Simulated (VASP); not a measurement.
MgO:

```
Mg O
1.0
     2.08999    2.08999    0.00000
    -2.08999    2.08999    0.00000
     0.00000    2.08999    2.07335
Mg O
1 1
Direct
  0.00000 0.00000 0.00000
  0.50000 0.50000 0.00000
```

This cell differs from its parent crystal: in-plane strain +0.005, then relaxed in part.

Base run:

```yaml
Program: VASP 6.6.1
Functional: LDA
Potentials_or_basis: VASP PAW LDA potentials, release 64 (Mg, O)
Cutoff: 520 eV
k_mesh: 10 × 10 × 10
Occupations: gaussian, width 0.01 eV
Spin: no spin polarisation
```

Its results: band gap on the k mesh 4.96 eV, direct; pressure -2.8 GPa.

Question: The run is repeated on the same cell with these changes: potentials or basis from VASP PAW LDA potentials, release 64 (Mg, O) to VASP PAW LDA potentials, release 64 (Mg_sv, O); cutoff from 520 eV to 600 eV; further incar settings from ALGO = Normal; EDIFF = 1e-07; NBANDS = 11 to ALGO = Normal; EDIFF = 1e-06; NBANDS = 15; valence electrons from 8 to 16. What comes out?

Answer: Band gap on the k mesh 4.98 eV, direct; pressure -0.8 GPa.

Caveats: the cutoff is under 1.25 times the usual one of these potentials, so pressure, stress and relaxed cells hold a basis-set (Pulay) error (some runs).


A closer look at the VASP input:

There is a fault in the input of one of the VASP runs behind these results (MgO, LDA, 10×10×10 mesh, Mg_sv). ENCUT = 600 eV leaves little margin over the default cutoff (ENMAX) of the Mg_sv potential. An incomplete basis shows most in the stress, where it acts as a false pressure (Pulay stress), and so also in a relaxed cell. The usual choice for stresses is about 1.3 times the largest ENMAX.

So the calculation was run again with this line in the INCAR, all else as before:

```
ENCUT = 650
```

|  | first run | second run |
| --- | --- | --- |
| pressure (GPa) | -0.79 | -1.19 |
| gap on the k mesh (eV) | 4.98 | 4.98 |

With the change the pressure falls by 0.40 GPa. As far as this setting goes, the second run's values are the better ones. The other settings and the input cell are as before, and weren't tested.

Both runs used VASP 6.6.1, the later one in a build with local bug fixes that don't change this comparison. The second took 15 s on one core of an Intel Xeon 6975P-C, on a shared host.

Launch command of the runs: `mpirun -np 1 vasp_std > vasp.out`
